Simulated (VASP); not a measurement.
# GaN (Fm-3m) in VASP: G0W0 quasiparticle levels with LDA

Aim: the G0W0 quasiparticle levels of GaN with LDA.

Everything below comes from runs of VASP 6.6.1. Logs are shortened: lines on timing, memory, paths and dates and some standing lists are left out, and cuts for length are marked.

## 1. The cell of the first run

It takes space group Fm-3m (No. 225, cubic). Conventional cell: a = 4.270 Å, b = 4.270 Å, c = 4.270 Å, α = 90.00°, β = 90.00°, γ = 90.00°. Within 2.8 Å of Ga (site symmetry m-3m) lie 6 N at 2.14 Å. Within 2.8 Å of N (site symmetry m-3m) lie 6 Ga at 2.14 Å.

## 2. G0W0 quasiparticle levels, LDA

POSCAR reads:

```
GaN
1.0
    0.0000000000      2.1352400000      2.1352400000
    2.1352400000      0.0000000000      2.1352400000
    2.1352400000      2.1352400000      0.0000000000
Ga N
1 1
Direct
    0.0000000000      0.0000000000      0.0000000000
    0.5000000000      0.5000000000      0.5000000000
```

INCAR.step1 reads:

```
SYSTEM = GaN
PREC     = Accurate       ! precision mode
ENCUT    = 500            ! plane-wave cutoff, eV
EDIFF    = 1E-8           ! SCF threshold, eV
ISMEAR   = 0              ! smearing method
SIGMA    = 0.01           ! smearing width, eV
LREAL    = .False.        ! projectors in reciprocal space
LASPH    = .True.         ! aspherical terms in the spheres
NELM     = 80             ! most SCF steps
ALGO     = Normal         ! electronic algorithm
LWAVE    = .True.         ! write WAVECAR
LCHARG   = .False.        ! write CHGCAR
GGA      = CA             ! functional
```

INCAR.step2 reads:

```
SYSTEM = GaN
PREC     = Accurate       ! precision mode
ENCUT    = 500            ! plane-wave cutoff, eV
EDIFF    = 1E-8           ! SCF threshold, eV
ISMEAR   = 0              ! smearing method
SIGMA    = 0.01           ! smearing width, eV
LREAL    = .False.        ! projectors in reciprocal space
LASPH    = .True.         ! aspherical terms in the spheres
NELM     = 1              ! most SCF steps
ALGO     = Exact          ! electronic algorithm
LWAVE    = .True.         ! write WAVECAR
LCHARG   = .False.        ! write CHGCAR
GGA      = CA             ! functional
NBANDS   = 89             ! bands
LOPTICS  = .True.         ! frequency-dependent dielectric function
ISTART   = 1
```

INCAR.step3 reads:

```
SYSTEM = GaN
PREC     = Accurate       ! precision mode
ENCUT    = 500            ! plane-wave cutoff, eV
EDIFF    = 1E-8           ! SCF threshold, eV
ISMEAR   = 0              ! smearing method
SIGMA    = 0.01           ! smearing width, eV
LREAL    = .False.        ! projectors in reciprocal space
LASPH    = .True.         ! aspherical terms in the spheres
ALGO     = EVGW0          ! electronic algorithm
LWAVE    = .False.        ! write WAVECAR
LCHARG   = .False.        ! write CHGCAR
GGA      = CA             ! functional
NELMGW   = 1            
NBANDS   = 89             ! bands
ENCUTGW  = 100.0          ! cutoff of the response function
NOMEGA   = 48             ! frequency points
PRECFOCK = Fast         
ISTART   = 1            
NBANDSGW = 17
```

KPOINTS reads:

```
Automatic mesh
0
Gamma
  6 6 6
  0 0 0
```

Potentials or basis: VASP PAW LDA potentials, release 64 (Ga_d_GW, N_GW).

On the command line:

```sh
cat potpaw_LDA.64/Ga_d_GW/POTCAR potpaw_LDA.64/N_GW/POTCAR > POTCAR
cp INCAR.step1 INCAR
mpirun -np 1 vasp_std > vasp.out
cp INCAR.step2 INCAR
mpirun -np 1 vasp_std > vasp.out
cp INCAR.step3 INCAR
mpirun -np 1 vasp_std > vasp.out
```

OUTCAR:

```text
SYSTEM = GaN
   PREC = Accurate
   ENCUT = 500
   EDIFF = 1E-8
   ISMEAR = 0
   LREAL = .False.
   LASPH = .True.
   GGA = CA
   NELMGW = 1
   ENCUTGW = 100.0
   PRECFOCK = Fast
   ISTART = 1

 ion  position               nearest neighbor table
   1  0.000  0.000  0.000-   2 2.14   2 2.14   2 2.14   2 2.14   2 2.14   2 2.14
   2  0.500  0.500  0.500-   1 2.14   1 2.14   1 2.14   1 2.14   1 2.14   1 2.14

  LATTYP: Found a face centered cubic cell.
 ALAT       =     4.2704800000

  Lattice vectors:

 A1 = (   0.0000000000,   2.1352400000,   2.1352400000)
 A2 = (   2.1352400000,   0.0000000000,   2.1352400000)
 A3 = (   2.1352400000,   2.1352400000,   0.0000000000)

Analysis of symmetry for initial positions (statically):
=====================================================================
 Subroutine PRICEL returns:
 Original cell was already a primitive cell.

 Routine SETGRP: Setting up the symmetry group for a
 face centered cubic supercell.

 Subroutine GETGRP returns: Found 48 space group operations
 (whereof 48 operations were pure point group operations)
 out of a pool of 48 trial point group operations.

The static configuration has the point symmetry O_h .

Analysis of symmetry for dynamics (positions and initial velocities):
=====================================================================
 Subroutine PRICEL returns:
 Original cell was already a primitive cell.

 Routine SETGRP: Setting up the symmetry group for a
 face centered cubic supercell.

 Subroutine GETGRP returns: Found 48 space group operations
 (whereof 48 operations were pure point group operations)
 out of a pool of 48 trial point group operations.

The dynamic configuration has the point symmetry O_h .

 Subroutine INISYM returns: Found 48 space group operations
 (whereof 48 operations are pure point group operations),
 and found     1 'primitive' translations

----------------------------------------------------------------------------------------

                                     Primitive cell

  volume of cell :      19.4702

  direct lattice vectors                    reciprocal lattice vectors
     0.000000000  2.135240000  2.135240000    -0.234165714  0.234165714  0.234165714
     2.135240000  0.000000000  2.135240000     0.234165714 -0.234165714  0.234165714
     2.135240000  2.135240000  0.000000000     0.234165714  0.234165714 -0.234165714

  length of vectors
     3.019685367  3.019685367  3.019685367     0.405586915  0.405586915  0.405586915

  position of ions in fractional coordinates (direct lattice)
     0.000000000  0.000000000  0.000000000
     0.500000000  0.500000000  0.500000000

  ion indices of the primitive-cell ions
   primitive index   ion index
                 1           1
                 2           2

----------------------------------------------------------------------------------------

 KPOINTS: Automatic mesh

Automatic generation of k-mesh.
 Grid dimensions read from file:
 generate k-points for:    6    6    6

 Generating k-lattice:

  Cartesian coordinates                     Fractional coordinates (reciprocal lattice)
    -0.039027619  0.039027619  0.039027619     0.166666667  0.000000000  0.000000000
     0.039027619 -0.039027619  0.039027619     0.000000000  0.166666667  0.000000000
     0.039027619  0.039027619 -0.039027619     0.000000000  0.000000000  0.166666667

  Length of vectors
     0.067597819  0.067597819  0.067597819

  Shift w.r.t. Gamma in fractional coordinates (k-lattice)
     0.000000000  0.000000000  0.000000000

 Subroutine IBZKPT returns following result:
 ===========================================

 Found     16 irreducible k-points:

 Following reciprocal coordinates:
            Coordinates               Weight
  0.000000  0.000000  0.000000      1.000000
  0.166667  0.000000  0.000000      8.000000
  0.333333  0.000000  0.000000      8.000000
  0.500000  0.000000  0.000000      4.000000
  0.166667  0.166667  0.000000      6.000000
  0.333333  0.166667  0.000000     24.000000
[... 8 lines left out ...]
 -0.333333  0.333333  0.166667     24.000000
 -0.333333  0.500000  0.166667     12.000000
   k-points           NKPTS =     16   k-points in BZ     NKDIM =    216   number of bands    NBANDS=     89
   number of dos      NEDOS =    301   number of ions     NIONS =      2
   total plane-waves  NPLWV =  13824
   dimension x,y,z NGX =    24 NGY =   24 NGZ =   24
   dimension x,y,z NGXF=    48 NGYF=   48 NGZF=   48
   ions per type =               1   1
   NGX,Y,Z   is equivalent  to a cutoff of  13.21, 13.21, 13.21 a.u.
   NGXF,Y,Z  is equivalent  to a cutoff of  26.43, 26.43, 26.43 a.u.
 SYSTEM =  GaN
   PREC   = accura    normal or accurate (medium, high low for compatibility)
   ISTART =      1    job   : 0-new  1-cont  2-samecut
   ICHARG =      0    charge: 1-file 2-atom 10-const
   ISPIN  =      1    spin polarized calculation?
   LNONCOLLINEAR =      F non collinear calculations
   LSORBIT =      F    spin-orbit coupling
   LASPH  =      T    aspherical Exc in radial PAW
   ENCUT  =  500.0 eV  36.75 Ry    6.06 a.u.   5.51  5.51  5.51*2*pi/ulx,y,z
   NELM   =     60;   NELMIN=  2; NELMDL=  0     # of ELM steps
   EDIFF  = 0.1E-07   stopping-criterion for ELM
   LREAL  =      F    real-space projection
   EDIFFG = 0.1E-06   stopping-criterion for IOM
   NSW    =      0    number of steps for IOM
   IBRION =     -1    ionic relax: 0-MD 1-quasi-New 2-CG
   NFREE  =      0    steps in history (QN), initial steepest desc. (CG)
   ISIF   =      0    stress and relaxation
   ISYM   =      3    0-nonsym 1-usesym 2-fastsym
   POTIM  = 0.5000    time-step for ionic-motion
   TEBEG  =    0.0;   TEEND  =   0.0 temperature during run
   PSTRESS=    0.0 pullay stress
   NELECT =      18.0000    total number of electrons
   NUPDOWN=      -1.0000    fix difference up-down
   EMIN   =  10.00;   EMAX   =-10.00  energy-range for DOS
   EFERMI =   0.00;   METHOD = LEGACY
   ISMEAR =     0;   SIGMA  =   0.01  broadening in eV -4-tet -1-fermi 0-gaus
   EFERMI_NEDOS =   21; number of points for ismear=-14 and -15
   IALGO  =     38    algorithm
   IMIX   =      4    mixing-type and parameters
     AMIX     =   0.40;   BMIX     =  1.00
     AMIX_MAG =   1.60;   BMIX_MAG =  1.00
  volume/ion in A,a.u.               =       9.74        65.70
  Fermi-wavevector in a.u.,A,eV,Ry     =   1.594810  3.013754 34.605319  2.543419
  Thomas-Fermi vector in A             =   2.692827
   LORBIT       =      0    0 simple, 1 ext, 2 COOP (PROOUT), +10 PAW based schemes
   GGA     = CA    functional components
   LHFCALC =     T    Hartree Fock is set to
   PRECFOCK=fast      Normal, Fast or Accurate (Low or Medium for compatibility)
   ENCUT4O =  -1.0   cutoff for four orbital integrals eV
   NKREDX  =     1    reduce k-point grid by
   NKREDY  =     1    reduce k-point grid by
   NKREDZ  =     1    reduce k-point grid by
   AEXX    =    1.0000 exact exchange contribution
   HFSCREEN=    0.0000 screening length (either q_TF or 0.3 A-1)
   HFSCREENC=   0.0000 screening length for correlation (either q_TF or 0.3 A-1)
   ENCUTFOCK=  -1.0 apply spherical cutoff to Coloumb kernel
   IVDW    =     0    specifies the selected vdW correction
   LEPSILON=     F    determine dielectric tensor
   LRPA    =     F    only Hartree local field effects (RPA)
   LRPAFORCE           =     F    calculate RPA forces
   ENCUTGW             = 100.0    cutoff for response function in eV
   ENCUTGWSOFT         =  80.0    soft cutoff for Coulomb kernel in GW response function in eV
   ENCUTLF             =  -1.0    cutoff for local field effects
   NELMGW              =     1    number of iterations in solving QP/BSE equation
   NELMHF              =     1    number of iterations in the inner HF iteration
   NKREDLFX            =     1    NKREDLFY  =   1   NKREDLFZ  =   1
 non-spin polarized calculation
 Gauss-broadening in eV      SIGMA  =   0.01
  energy-cutoff  :      500.00
  volume of cell :       19.47
 maximum number of plane-waves:       531
 NGX is ok and might be reduce to    24
  NGX = 14; NGY = 14; NGZ = 14
   NGX = 11   NGY = 11   NGZ = 11
 maximum number of plane-waves:        59
 NGX is ok and might be reduce to    14

 QP shifts <psi_nk| G(iteration)W_0 |psi_nk>: iteration 1
 for sc-GW calculations column KS-energies equals QP-energies in previous step
 and V_xc(KS)=  KS-energies - (<T + V_ion + V_H > + <T+V_H+V_ion>^1  + <V_x>^1)

 k-point   1 :       0.0000    0.0000    0.0000
  band No.  KS-energies  QP-energies   sigma(KS)   V_xc(KS)     V^pw_x(r,r')   Z            occupation Imag(sigma)

      1      -9.8191     -10.4858     -15.4748     -14.5035     -24.0820       0.6864       2.0000       1.4163
      2      -7.1151     -10.1014     -25.9248     -21.8219     -34.9687       0.7278       2.0000       0.2174
      3      -7.1151     -10.1014     -25.9248     -21.8219     -34.9687       0.7278       2.0000       0.2174
      4      -7.1151     -10.1014     -25.9248     -21.8219     -34.9687       0.7278       2.0000       0.2174
      5      -7.0251     -10.0978     -26.2113     -22.0021     -35.4098       0.7300       2.0000       0.2654
      6      -7.0251     -10.0978     -26.2113     -22.0021     -35.4098       0.7300       2.0000       0.2654
[... 9 lines left out ...]
     16      22.1445      23.1990     -11.8767     -13.2650      -4.5615       0.7595       0.0000      -0.5224
     17      22.9384      23.3706      -9.0769      -9.6277      -2.5045       0.7847       0.0000      -0.3101

 k-point   2 :       0.1667    0.0000    0.0000
  band No.  KS-energies  QP-energies   sigma(KS)   V_xc(KS)     V^pw_x(r,r')   Z            occupation Imag(sigma)

      1      -9.2953      -9.9591     -15.6231     -14.6535     -24.1193       0.6846       2.0000       1.3459
      2      -7.1306     -10.1035     -25.8508     -21.7665     -34.8871       0.7279       2.0000       0.2230
      3      -7.1106     -10.1130     -25.9708     -21.8463     -35.0712       0.7279       2.0000       0.2397
      4      -7.1106     -10.1130     -25.9708     -21.8463     -35.0712       0.7279       2.0000       0.2397
      5      -7.0338     -10.0770     -26.1334     -21.9621     -35.2834       0.7295       2.0000       0.2501
      6      -7.0338     -10.0770     -26.1334     -21.9621     -35.2834       0.7295       2.0000       0.2501
[... 9 lines left out ...]
     16      23.1620      23.8739     -11.7041     -12.5996      -5.5503       0.7949       0.0000      -0.3652
     17      28.2419      28.8902     -10.3973     -11.2086      -3.4777       0.7991       0.0000      -0.6953

 k-point   3 :       0.3333    0.0000    0.0000
  band No.  KS-energies  QP-energies   sigma(KS)   V_xc(KS)     V^pw_x(r,r')   Z            occupation Imag(sigma)
[... 253 lines left out ...]
      1      -8.1186     -10.2696     -22.6985     -19.6343     -31.8315       0.7020       2.0000       0.5868
      2      -7.1678     -10.1205     -25.7201     -21.6607     -34.7943       0.7274       2.0000       0.2589
      3      -7.0876     -10.0848     -25.9502     -21.8323     -35.0968       0.7279       2.0000       0.2672
      4      -7.0819     -10.0468     -25.8328     -21.7599     -34.8606       0.7280       2.0000       0.2278
      5      -6.8870      -9.9220     -26.2438     -22.0874     -35.3278       0.7302       2.0000       0.2152
      6      -4.7184      -6.2705     -20.9927     -18.8677     -29.1454       0.7304       2.0000       0.6781
[... 9 lines left out ...]
     16      32.2715      33.2420     -10.9929     -12.1898      -3.6923       0.8109       0.0000      -1.1066
     17      33.9548      35.1459     -11.8265     -13.2611      -4.6814       0.8302       0.0000      -1.2035

 k-point  16 :      -0.3333    0.5000    0.1667
  band No.  KS-energies  QP-energies   sigma(KS)   V_xc(KS)     V^pw_x(r,r')   Z            occupation Imag(sigma)

      1      -8.3452     -10.4611     -22.5594     -19.5331     -31.7396       0.6992       2.0000       0.6012
      2      -7.1995     -10.1492     -25.6941     -21.6381     -34.7061       0.7272       2.0000       0.2271
      3      -7.0358     -10.0748     -26.1188     -21.9494     -35.3341       0.7289       2.0000       0.2822
      4      -6.9908      -9.9837     -26.0050     -21.8981     -35.0546       0.7287       2.0000       0.2229
      5      -6.8546      -9.8961     -26.2855     -22.1253     -35.3720       0.7311       2.0000       0.2128
      6      -4.0350      -5.6272     -21.5804     -19.4069     -29.6949       0.7326       2.0000       0.6243
[... 9 lines left out ...]
     16      33.5719      34.8530     -13.0931     -14.6252      -5.8646       0.8362       0.0000      -1.4367
     17      35.3973      36.8093     -13.0425     -14.7643      -5.0484       0.8201       0.0000      -1.7443
```

Wall time 20 min (1 thread of AMD EPYC 7R13, shared host); peak memory 0.36 GiB.

What came out:

| Quantity | Value |
| --- | --- |
| Quasiparticle gap | 1.14 eV |
| Least direct quasiparticle gap | 3.28 eV |
| Band gap of the starting levels on the mesh | 0.20 eV |
| Least direct gap of the starting levels on the mesh | 2.44 eV |

Caveat: the k points lie up to 0.42 Å⁻¹ apart; screening cutoff and mesh are small and nothing is extrapolated, so the quasiparticle values aren't converged.

A second look at the settings:

The output of the VASP run above holds a warning:

```
Automatic setting of frequency mesh for GW failed. Frequency mesh
properly not suitable for determining QP energies. Consider
increasing number of kpoints.
```

The frequency grid, with NOMEGA = 48 and OMEGAMAX left to VASP, is too coarse for a Kohn–Sham gap of 0.20 eV. The warning speaks of k-points, but it appears when OMEGAMAX/NOMEGA is more than about half the Kohn–Sham gap, and a denser frequency grid ends it on the same k mesh.

The run was repeated with these lines in the INCAR, all else as before:

```
NOMEGA = 320
OMEGAMAX = 30
```

The warning no longer appears. A third run, with NOMEGA = 480, tests whether that is enough.

|  | first run | second run | third run |
| --- | --- | --- | --- |
| quasiparticle gap (eV) | 1.14 | 1.14 | 1.14 |
| least direct quasiparticle gap (eV) | 3.28 | 3.24 | 3.25 |

Here the coarse grid did no harm to the gap, which could only be known by checking. The k mesh, the bands and the response cutoff are unchanged, so this says nothing about their convergence.

All runs used VASP 6.6.1, the later ones in a build with local bug fixes that don't change this comparison. The second took 6.2 min on one core of an Intel Xeon Platinum 8375C, on a shared host.
